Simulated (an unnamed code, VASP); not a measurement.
# Cross-check of CdF2 between VASP and the unnamed code

Wanted: the spread between two codes on one cell, functional and k mesh. The cell is taken from a series of runs on this material, whose earlier steps may have relaxed, scaled, displaced or heated it; both programs get it as it stands.

Main program and level: unnamed code; plane waves, with VASP 6.6.1 beside it; PBE.

### Step 1. Set-up

The cell holds 3 atoms: 1 Cd and 2 F. Cell: a = 3.447 Å, b = 3.447 Å, c = 27.600 Å, α = 90.0°, β = 90.0°, γ = 120.0°. Vacuum lies along c.

Coordinates:

```cif
data_structure
_symmetry_space_group_name_H-M 'P 1'
_symmetry_Int_Tables_number 1
_cell_length_a 3.4471
_cell_length_b 3.4471
_cell_length_c 27.6000
_cell_angle_alpha 90.000
_cell_angle_beta 90.000
_cell_angle_gamma 120.000
_cell_volume 284.02
loop_
_atom_site_label
_atom_site_type_symbol
_atom_site_fract_x
_atom_site_fract_y
_atom_site_fract_z
_atom_site_occupancy
Cd1 Cd 0.00000 0.00000 0.36232 1
F2 F 0.33333 0.66667 0.40086 1
F3 F 0.66667 0.33333 0.32378 1
```

### Step 2. The unnamed code: zone-centre phonons, PBE, pair 1

The unnamed code runs on its PAW soft_1 files.

Second derivatives magnify differences that forces hide, and they need a tight electronic threshold.

input.yaml reads:

```yaml
crystal:
  lattice:
    - [3.4471208473, 0.0, 0.0]
    - [-1.7235604236, 2.9852942237, 0.0]
    - [0.0, 0.0, 27.6]
  atoms:
    - { symbol: Cd, position: [0.0, 0.0, 0.3623188406] }
    - { symbol: F, position: [0.3333333333, 0.6666666667, 0.4008601765] }
    - { symbol: F, position: [0.6666666667, 0.3333333333, 0.3237775047] }
  periodic: [true, true, false]
kpoints:
  mp_grid: { grid: [9, 9, 1] }
hamiltonian:
  xc: pbe
  pseudopotentials: { kind: paw, paw: { folder: soft_1 } }
scf:
  occupations: { method: fixed }
output:
  eigenvalues: true
phonons:
  method: dfpt
```

Command:

```bash
> dft run input.yaml --threads 4 --pin off --max-ram 16384MiB --backend cpu --events-out ev --progress --plain --runs-dir out
```

Numbers of over 12 decimals in the logs are rounded to 6 here.

What it wrote:

```text
Warning: crystal.symmetry: narrowed to the stabiliser of the run's FFT grids — unitary ops 12 → 6. A phonons.method: dfpt run fills in the rows of the dynamical matrix that it does not solve by its symmetry operations, which is exact only for operations that map its FFT grids onto themselves: filled in by any other, the frequencies could depend on the order in which like atoms are typed, or, by more than the grids' own error, on where the crystal sits among the grids' points. Excluded: 6 operations. The run can therefore solve more perturbations, solve them on more k-points, or both, and cost more. [rest of the remark cut]
Engine: dft, aarch64-unknown-linux-gnu
Pseudopotentials: kind: paw
Pseudopotential: Cd, paw, valence charge 20, recommended cutoff 420 eV (normal), soft_1/Cd.paw
Pseudopotential: F, paw, valence charge 7, recommended cutoff 420 eV (normal), soft_1/F.paw
Functional definition: PBE
  parameter kappa = 0.804
  parameter beta = 0.066725
  exchange = pbe_x(kappa = kappa, mu = beta*pi^2/3)
  correlation = pbe_c(beta = beta)
Crystal: 3 atoms, lattice volume = 284.022 Å³
Basis set: ecut = 420 eV, 5529 PW (Γ), exchange–correlation on 48×48×384 points (8 copies of the dense FFT grid, shifted against one another)
Bands: 21, of which v1, the nominal top of the filled ones, is band 17 counted from 1 (16 counted from 0)
Symmetry: 12 space group operations
k-points: 25 of 81 (irreducible under 2 space group operations, time reversal used)
Non-local potential: Cd, projectors of the file, l = 0: 3, l = 1: 2, l = 2: 2, l = 3: 1
Non-local potential: F, projectors of the file, l = 0: 2, l = 1: 2, l = 2: 1
PAW form: soft (Blöchl's): semilocal exchange-correlation on the pseudo side does not see the compensation charge
PAW one-centre angular grid: Cd, 590 points (default); XC on 64 Gauss nodes
PAW one-centre angular grid: F, 110 points (default); XC on 64 Gauss nodes
Initial density: superposition of atomic densities (neutral atoms: chi_scale 0, normalization atom)
Initial wavefunctions: pseudopotential atomic-orbital guess
Functional: x = pbe(κ = 0.804, μ = 0.219515), c = pbe(β = 0.066725)
SCF iter   1: F=—  HF=-9873.792963 eV  |F-HF|=—  |Δ(HF+E_count)|=         —  Δρ=4.60e-2  dr2=5.96e0  ethr=3.10e-3  ⟨swp⟩=6.2  Hψ=2383  notcnv=0  defer=40
preconditioner: auto → none  [insulator: Δε(μ)=4.732 eV  Ē_g=15.346 eV  n_scr=16 (ndim 8)  ℏωp=11.2 eV  f_vac=0.822  ε∞_Penn≈1.5]
SCF iter   2: F=—  HF=-9872.526441 eV  |F-HF|=—  |Δ(HF+E_count)|=    1.27e0  Δρ=3.71e-2  dr2=1.90e0  ethr=3.10e-3  ⟨swp⟩=4.4  Hψ=1441  notcnv=0  defer=49
SCF iter   3: F=—  HF=-9872.013169 eV  |F-HF|=—  |Δ(HF+E_count)|=   5.13e-1  Δρ=6.82e-3  dr2=8.94e-2  ethr=3.10e-3  ⟨swp⟩=2.9  Hψ=1261  notcnv=0  defer=46
SCF iter   4: F=—  HF=-9871.998742 eV  |F-HF|=—  |Δ(HF+E_count)|=   1.44e-2  Δρ=1.53e-3  dr2=4.49e-3  ethr=2.63e-4  ⟨swp⟩=3.9  Hψ=1331  notcnv=0  defer=49
SCF iter   5: F=—  HF=-9871.997738 eV  |F-HF|=—  |Δ(HF+E_count)|=   1.00e-3  Δρ=2.45e-4  dr2=7.56e-5  ethr=1.32e-5  ⟨swp⟩=3.6  Hψ=1194  notcnv=0  defer=49
SCF iter   6: F=—  HF=-9871.997735 eV  |F-HF|=—  |Δ(HF+E_count)|=   3.49e-6  Δρ=1.08e-4  dr2=2.38e-5  ethr=2.22e-7  ⟨swp⟩=3.0  Hψ=1186  notcnv=0  defer=49
SCF iter   7: F=—  HF=-9871.997726 eV  |F-HF|=—  |Δ(HF+E_count)|=   8.79e-6  Δρ=2.61e-5  dr2=1.48e-6  ethr=6.99e-8  ⟨swp⟩=3.0  Hψ=941  notcnv=0  defer=49
SCF iter   8: F=—  HF=-9871.997721 eV  |F-HF|=—  |Δ(HF+E_count)|=   5.29e-6  Δρ=3.46e-6  dr2=2.08e-8  ethr=4.35e-9  ⟨swp⟩=3.1  Hψ=1179  notcnv=0  defer=48
SCF iter   9: F=—  HF=-9871.997721 eV  |F-HF|=—  |Δ(HF+E_count)|=   5.20e-9  Δρ=6.36e-7  dr2=7.92e-10  ethr=6.10e-11  ⟨swp⟩=3.4  Hψ=1208  notcnv=0  defer=48
SCF iter  10: F=-9871.997721 eV  HF=-9871.997721 eV  |F-HF|=1.09e-11  |Δ(HF+E_count)|=  1.35e-10  Δρ=3.90e-8  dr2=4.46e-12  ethr=1.00e-12  ⟨swp⟩=20.2  Hψ=4895  notcnv=0
SCF 1 converged in 10 iterations: F = -9871.997721 eV  dr2 = 4.46e-12
  greatest PAW one-centre occupation: 1.000 electrons in one spin orbital (limit 2), on the Cd atom at site 0 (counted from 0), in its partial waves of l = 1
DFPT response loops at Γ: preconditioner auto → none (the input reference at scf.mixing.eps_inf says where Resta's filter doesn't serve); β = 0.50; Broyden in place of MSR1
SCF converged after 10 iterations
Free energy (F): -9871.997721 eV
Harris-Foulkes:  -9871.997721 eV  (|F-HF|=1.09e-11)
Internal energy: -9871.997721 eV  (E = F + TS)
E sigma→0 (E₀):  -9871.997721 eV
Fermi energy:    -8.962844 eV
--- Per-component energies (eV) ---
  E_band       = -1002.775407
  E_kinetic    = 834.752583
  E_local      = -64981.984795  (includes V_loc(G=0)·N_el)
  E_nonlocal   = 298.038607
  E_hartree    = 31972.755000
  E_xc         = -309.278383
  E_vxc        = -391.817591  (∫ρ·V_xc dr)
  E_paw        = -4511.890352  (= ΣΔE_a)
  E_vpaw       = -707.275611  (= ΣTr[D̂ρ^β])
  E_aug_tail   = 0.001708  (compensation charges beyond the density's cutoff)
  E_ewald      = 26825.607911
  E_smearing   = -0.000000  (= −TS)
  E_closure    = 0.000000  (closes the sum)
  Σ components = -9871.997721   (vs F -9871.997721, Δ=0.00e0)
--- Band table (eV; the first three rows and the last of 25) ---
  k-point 0: bands = [... 13 lower, -10.2141, -9.9252, -8.9628, -8.9628, -5.0580, -1.5603 (-1.5603°), -0.1103, 0.1986]
  k-point 1: bands = [... 13 lower, -10.1943, -9.8747, -9.1458, -8.9965, -4.7056, -1.2868 (-1.2868°), 0.0830, 0.4181]
  k-point 2: bands = [... 13 lower, -10.3516, -9.8423, -9.4500, -9.0451, -3.8032, -0.5676 (-0.5676°), 0.6542, 1.0647]
  k-point 24: bands = [... 13 lower, -10.7003, -10.1367, -9.3358, -9.2295, -2.0467, 1.0188 (1.0188°), 1.7503, 2.4661]
  ° read free of the cell's end (the report's vacuum.weakly_bound_levels)
--- Phonons (Γ-DFPT): 6 representative perturbations + reference, on 25 of 81 k-points (Σ response iterations 24) ---
  ASR residual: 2.306e-5 → 0.000e0 eV/Å²; symmetrization residual: 6.572e-6 eV/Å²
  The last average, over the group as it would stand without the narrowing to the FFT grids, took up to 4.409e-6 eV/Å² of the zone centre's force constants
  ASR residual per site (eV/Å²): 2.31e-5 6.71e-6 9.21e-6
  Γ frequencies (cm⁻¹): 0.00 0.00 0.00 231.49 231.49 269.88 269.88 304.90 328.81
  non-analytic LO–TO correction: not included (Born effective charges unavailable; polar crystals: no LO–TO splitting at Γ)
```

Wall time 20 s (4 threads of Arm Neoverse V2, shared host); peak memory 0.9 GiB.

[end of part 1 of 3]

[Lines on the potential files, build, host, timing and source positions are cut from VASP's logs without a mark.]

[Logs are printed without paths, hosts, clocks, repeated set-up lines and the standing remarks that a program may print on its own settings, such as how far it seeks lower states.]

[Hosts, paths, dates, database ids (printed as entryN), source tags and the programs' standing remarks are cut or masked in the printed files.]

[VASP runs that did not converge can be left out without a line of their own.]
